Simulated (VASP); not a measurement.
# LuSe in VASP: a series of runs

Runs on LuSe. Level: PBEsol. Tasks: single point.

All numbers are computed with VASP 6.6.1; they aren't measurements. Logs are shortened: lines on timing, memory, paths and dates and some standing lists are left out, and cuts for length are marked.

## 1. The cell of the first run

The cell holds a slab with vacuum, 4 atoms: a = 3.943 Å, b = 3.943 Å, c = 10.829 Å, α = 90.00°, β = 90.00°, γ = 60.00°.

## 2. Single point, PBEsol

Contents of INCAR:

```
  PREC = Accurate
  ENCUT = 520
  EDIFF = 1E-7
  ISMEAR = -1
  SIGMA = 0.1
  LREAL = False
  LASPH = True
  NELM = 80
  ALGO = Normal
  ISIF = 2
  LWAVE = False
  LCHARG = False
  LDIPOL = True
  IDIPOL = 3
  DIPOL = 0.5 0.5 0.500
  GGA = PS
  NBANDS = 39
```

Contents of KPOINTS:

```
Automatic mesh
0
Gamma
  5 5 1
```

Contents of POSCAR:

```
LuSe
1.0
    3.9428274119      0.0000000000      0.0000000000
    1.9714137059      3.4145887014      0.0000000000
    0.0000000000      0.0000000000     10.8289576515
Lu Se
2 2
Direct
    0.0000000000      0.0000000000      0.2770349739
    0.3333333333      0.3333333333      0.5743216754
    0.6666666667      0.6666666667      0.4256783246
    0.0000000000      1.0000000000      0.7229650261
```

Potentials or basis: VASP PAW PBE potentials, release 64 (Lu, Se).

Command:

```
$ cat potpaw_PBE.64/Lu/POTCAR potpaw_PBE.64/Se/POTCAR > POTCAR
$ mpirun -np 1 vasp_std > vasp.out
```

OUTCAR:

```text
PREC = Accurate
   ENCUT = 520
   EDIFF = 1E-7
   ISMEAR = -1
   LREAL = False
   LASPH = True
   NELM = 80
   ISIF = 2
   GGA = PS

 ion  position               nearest neighbor table
   1  0.000  0.000  0.277-   3 2.79   3 2.79   3 2.79
   2  0.333  0.333  0.574-   4 2.79   4 2.79   4 2.79   3 2.79   3 2.79   3 2.79
   3  0.667  0.667  0.426-   1 2.79   1 2.79   1 2.79   2 2.79   2 2.79   2 2.79
   4  0.000  0.000  0.723-   2 2.79   2 2.79   2 2.79

  LATTYP: Found a hexagonal cell.
 ALAT       =     3.9428274118
 C/A-ratio  =     2.7464954766

  Lattice vectors:

 A1 = (  -1.9714137059,  -3.4145887014,   0.0000000000)
 A2 = (   3.9428274119,   0.0000000000,   0.0000000000)
 A3 = (   0.0000000000,   0.0000000000,  10.8289576515)

Analysis of symmetry for initial positions (statically):
=====================================================================
 Subroutine PRICEL returns:
 Original cell was already a primitive cell.

 Routine SETGRP: Setting up the symmetry group for a
 hexagonal supercell.

 Subroutine GETGRP returns: Found  6 space group operations
 (whereof  6 operations were pure point group operations)
 out of a pool of 24 trial point group operations.

The static configuration has the point symmetry C_3v.

Analysis of symmetry for dynamics (positions and initial velocities):
=====================================================================
 Subroutine PRICEL returns:
 Original cell was already a primitive cell.

 Routine SETGRP: Setting up the symmetry group for a
 hexagonal supercell.

 Subroutine GETGRP returns: Found  6 space group operations
 (whereof  6 operations were pure point group operations)
 out of a pool of 24 trial point group operations.

The dynamic configuration has the point symmetry C_3v.

 Subroutine INISYM returns: Found  6 space group operations
 (whereof  6 operations are pure point group operations),
 and found     1 'primitive' translations

----------------------------------------------------------------------------------------

                                     Primitive cell

  volume of cell :     145.7917

  direct lattice vectors                    reciprocal lattice vectors
     3.942827412  0.000000000  0.000000000     0.253625101 -0.146430520  0.000000000
     1.971413706  3.414588701  0.000000000     0.000000000  0.292861041  0.000000000
     0.000000000  0.000000000 10.828957651     0.000000000  0.000000000  0.092344991

  length of vectors
     3.942827412  3.942827412 10.828957651     0.292861041  0.292861041  0.092344991

  position of ions in fractional coordinates (direct lattice)
     0.000000000  0.000000000  0.277034974
     0.333333333  0.333333333  0.574321675
     0.666666667  0.666666667  0.425678325
     0.000000000  0.000000000  0.722965026

  ion indices of the primitive-cell ions
   primitive index   ion index
                 1           1
                 2           2
                 3           3
                 4           4

----------------------------------------------------------------------------------------

 KPOINTS: Automatic mesh

Automatic generation of k-mesh.
 Grid dimensions read from file:
 generate k-points for:    5    5    1

 Generating k-lattice:

  Cartesian coordinates                     Fractional coordinates (reciprocal lattice)
     0.050725020 -0.029286104  0.000000000     0.200000000  0.000000000  0.000000000
     0.000000000  0.058572208  0.000000000     0.000000000  0.200000000  0.000000000
     0.000000000  0.000000000  0.092344991     0.000000000  0.000000000  1.000000000

  Length of vectors
     0.058572208  0.058572208  0.092344991

  Shift w.r.t. Gamma in fractional coordinates (k-lattice)
     0.000000000  0.000000000  0.000000000

 Subroutine IBZKPT returns following result:
 ===========================================

 Found      5 irreducible k-points:

 Following reciprocal coordinates:
            Coordinates               Weight
  0.000000  0.000000  0.000000      1.000000
  0.200000 -0.000000  0.000000      6.000000
  0.400000 -0.000000  0.000000      6.000000
  0.400000  0.200000  0.000000      6.000000
 -0.400000  0.200000  0.000000      6.000000
   k-points           NKPTS =      5   k-points in BZ     NKDIM =      5   number of bands    NBANDS=     39
   number of dos      NEDOS =    301   number of ions     NIONS =      4
   total plane-waves  NPLWV =  75600
   dimension x,y,z NGX =    30 NGY =   30 NGZ =   84
   dimension x,y,z NGXF=    60 NGYF=   60 NGZF=  168
   ions per type =               2   2
   NGX,Y,Z   is equivalent  to a cutoff of  12.65, 12.65, 12.90 a.u.
   NGXF,Y,Z  is equivalent  to a cutoff of  25.30, 25.30, 25.79 a.u.
 SYSTEM =  unknown system
   PREC   = accura    normal or accurate (medium, high low for compatibility)
   ISTART =      0    job   : 0-new  1-cont  2-samecut
   ICHARG =      2    charge: 1-file 2-atom 10-const
   ISPIN  =      1    spin polarized calculation?
   LNONCOLLINEAR =      F non collinear calculations
   LSORBIT =      F    spin-orbit coupling
   LASPH  =      T    aspherical Exc in radial PAW
   ENCUT  =  520.0 eV  38.22 Ry    6.18 a.u.   7.33  7.33 20.13*2*pi/ulx,y,z
   NELM   =     80;   NELMIN=  2; NELMDL= -5     # of ELM steps
   EDIFF  = 0.1E-06   stopping-criterion for ELM
   LREAL  =      F    real-space projection
   EDIFFG = 0.1E-05   stopping-criterion for IOM
   NSW    =      0    number of steps for IOM
   IBRION =     -1    ionic relax: 0-MD 1-quasi-New 2-CG
   NFREE  =      0    steps in history (QN), initial steepest desc. (CG)
   ISIF   =      2    stress and relaxation
   ISYM   =      2    0-nonsym 1-usesym 2-fastsym
   POTIM  = 0.5000    time-step for ionic-motion
   TEBEG  =    0.0;   TEEND  =   0.0 temperature during run
   PSTRESS=    0.0 pullay stress
   NELECT =      62.0000    total number of electrons
   NUPDOWN=      -1.0000    fix difference up-down
   EMIN   =  10.00;   EMAX   =-10.00  energy-range for DOS
   EFERMI =   0.00;   METHOD = LEGACY
   ISMEAR =    -1;   SIGMA  =   0.10  broadening in eV -4-tet -1-fermi 0-gaus
   EFERMI_NEDOS =   21; number of points for ismear=-14 and -15
   IALGO  =     38    algorithm
   IMIX   =      4    mixing-type and parameters
     AMIX     =   0.40;   BMIX     =  1.00
     AMIX_MAG =   1.60;   BMIX_MAG =  1.00
  volume/ion in A,a.u.               =      36.45       245.96
  Fermi-wavevector in a.u.,A,eV,Ry     =   1.231103  2.326448 20.621195  1.515615
  Thomas-Fermi vector in A             =   2.365926
   LORBIT       =      0    0 simple, 1 ext, 2 COOP (PROOUT), +10 PAW based schemes
   GGA     = PS    functional components
   LHFCALC =     F    Hartree Fock is set to
   AEXX    =    0.0000 exact exchange contribution
   IVDW    =     0    specifies the selected vdW correction
   LEPSILON=     F    determine dielectric tensor
   LRPA    =     F    only Hartree local field effects (RPA)
 non-spin polarized calculation
  energy-cutoff  :      520.00
  volume of cell :      145.79
 maximum number of plane-waves:      3937
 NGX is ok and might be reduce to    30
   NGX = 15   NGY = 15   NGZ = 41

 number of electron      62.0000000 magnetization

 dipolmoment           0.000000      0.000000      0.208649 electrons x Angstroem

 Free energy of the ion-electron system (eV)
  ---------------------------------------------------
  ext. energy  EPLUGINS =         0.00000000
  ---------------------------------------------------
  free energy    TOTEN  =       -21.89747614 eV

  energy without entropy =      -21.80303034  energy(sigma->0) =      -21.85025324

 E-fermi :   0.7390     XC(G=0):  -8.1185

 val. band max:        0.7307301361   @ k =  -0.4000   0.2000   0.0000
 cond. band min:       0.7459942563   @ k =   0.4000  -0.0000   0.0000
 fundamental gap:      0.0152641202
 Fermi energy:         0.7390395895

 k-point     1 :       0.0000    0.0000    0.0000
  band No.  band energies     occupation
      1     -56.6690      2.00000
      2     -55.2711      2.00000
      3     -27.4431      2.00000
      4     -27.2186      2.00000
      5     -27.2186      2.00000
      6     -26.0341      2.00000
[... 31 lines left out ...]
     38       3.9410      0.00000
     39       3.9410      0.00000

 k-point     2 :       0.2000   -0.0000    0.0000
  band No.  band energies     occupation
      1     -56.6680      2.00000
      2     -55.2699      2.00000
      3     -27.4358      2.00000
      4     -27.2565      2.00000
      5     -27.2273      2.00000
      6     -26.0233      2.00000
[... 31 lines left out ...]
     38       4.2035      0.00000
     39       4.4224      0.00000

 k-point     3 :       0.4000   -0.0000    0.0000
  band No.  band energies     occupation
      1     -56.6664      2.00000
      2     -55.2681      2.00000
      3     -27.4233      2.00000
      4     -27.3176      2.00000
      5     -27.2415      2.00000
      6     -26.0340      2.00000
[... 31 lines left out ...]
     38       4.7031      0.00000
     39       5.2838      0.00000

 k-point     4 :       0.4000    0.2000    0.0000
  band No.  band energies     occupation
      1     -56.6667      2.00000
      2     -55.2684      2.00000
      3     -27.4258      2.00000
      4     -27.2962      2.00000
      5     -27.2486      2.00000
      6     -26.0109      2.00000
[... 31 lines left out ...]
     38       4.4366      0.00000
     39       4.8504      0.00000

 k-point     5 :      -0.4000    0.2000    0.0000
  band No.  band energies     occupation
      1     -56.6658      2.00000
      2     -55.2675      2.00000
      3     -27.4191      2.00000
      4     -27.3158      2.00000
      5     -27.2669      2.00000
      6     -26.0289      2.00000
[... 31 lines left out ...]
     38       4.9308      0.00000
     39       5.0642      0.00000

------------------------ aborting loop because EDIFF is reached ----------------------------------------

 vacuum level on the upper side and lower side of the slab       (xc-potential included)        -0.429        -4.033

  FORCE on cell =-STRESS in cart. coord.  units (eV):
  Direction    XX          YY          ZZ          XY          YZ          ZX
  --------------------------------------------------------------------------------------
  -------------------------------------------------------------------------------------
  Total       -2.4022071     -2.4022071      0.4111698      0.0000000      0.0000000     -0.0000000
  in kB      -26.3990445    -26.3990445      4.5185490      0.0000000      0.0000000     -0.0000000
  external PRESSURE =     -16.0931800 kB  Pullay stress =       0.0000000 kB

 VOLUME and BASIS-vectors are now :
 -----------------------------------------------------------------------------
  energy-cutoff  :      520.00
  volume of cell :      145.79
      direct lattice vectors                 reciprocal lattice vectors
     3.942827412  0.000000000  0.000000000     0.253625101 -0.146430520  0.000000000
     1.971413706  3.414588701  0.000000000     0.000000000  0.292861041  0.000000000
     0.000000000  0.000000000 10.828957651     0.000000000  0.000000000  0.092344991

 POSITION                                       TOTAL-FORCE (eV/Angst)
 -----------------------------------------------------------------------------------
      0.00000      0.00000      3.00000        -0.000000     -0.000000     -0.470905
      1.97141      1.13820      6.21931         0.000000      0.000000      2.269398
      3.94283      2.27639      4.60965        -0.000000     -0.000000     -0.477025
      0.00000      0.00000      7.82896        -0.000000     -0.000000     -1.321469
 -----------------------------------------------------------------------------------
    total drift:                                0.000000      0.000000      0.090562

  FREE ENERGIE OF THE ION-ELECTRON SYSTEM (eV)
  ---------------------------------------------------
  free  energy   TOTEN  =       -21.8974761365 eV

  energy  without entropy=      -21.8030303415  energy(sigma->0) =      -21.85025324

 vacuum level on the upper side and lower side of the slab         5.370         1.631
```

Run time: 78 s. Hardware: 1 thread of Intel Xeon Platinum 8259CL at 2.50GHz (Skylake/Cascade Lake), shared host; peak memory 0.26 GiB.

Results:

| Quantity | Value |
| --- | --- |
| Free energy | -21.8975 eV |
| Largest force | 2.269 eV/Å |
| Band gap on the k mesh | 0.02 eV, indirect (least direct gap 0.30 eV) |

Forces on the atoms (eV/Å):
```
Lu   0.000  0.000 -0.471
Lu   0.000  0.000  2.269
Se   0.000  0.000 -0.477
Se   0.000  0.000 -1.321
```

Caveat: the PAW data sets were made with another functional, which shifts forces and pressure a little; spin-orbit coupling is left out, which moves the levels of the heavy elements.

[end of part 1 of 2]

A closer look at the VASP input:

There is a warning in the output of one of the VASP runs behind these results (LuSe, PBEsol, 5×5×1 mesh):

```
The minimum charge density times volume of the cell along the axis
of the dipole correction is larger 1E-1, which could mean that your
workfunction is not accurate as there is no field free region in
your cell. Please consider either increasing the size of your cell
along the dipole correction (vacuum dimension) or perhaps
increasing the precision of your calculation.
```

The vacuum is too thin. The density hasn't died away where the dipole correction puts its step in the potential, so the correction isn't reliable.

The run was repeated with 8 Å more vacuum around the slab, and nothing else changed.

The warning no longer appears.

|  | first run | second run |
| --- | --- | --- |
| dipole moment along the normal (e·Å) | 0.209 | 0.155 |
| energy per atom, σ → 0 (eV) | -5.4626 | -5.4686 |
| largest force on an atom (eV/Å) | 2.269 | 2.264 |

With the change the dipole moment falls by 0.054 e·Å and the energy per atom falls by 0.0060 eV. As far as this setting goes, the second run's values are the better ones. The other settings are as before, and weren't tested. The second run is a new one, and none of those above.

Both runs used VASP 6.6.1, the later one in a build with local bug fixes that don't change this comparison. The second took 76 s on one core of an Intel Xeon 6975P-C, on a shared host.
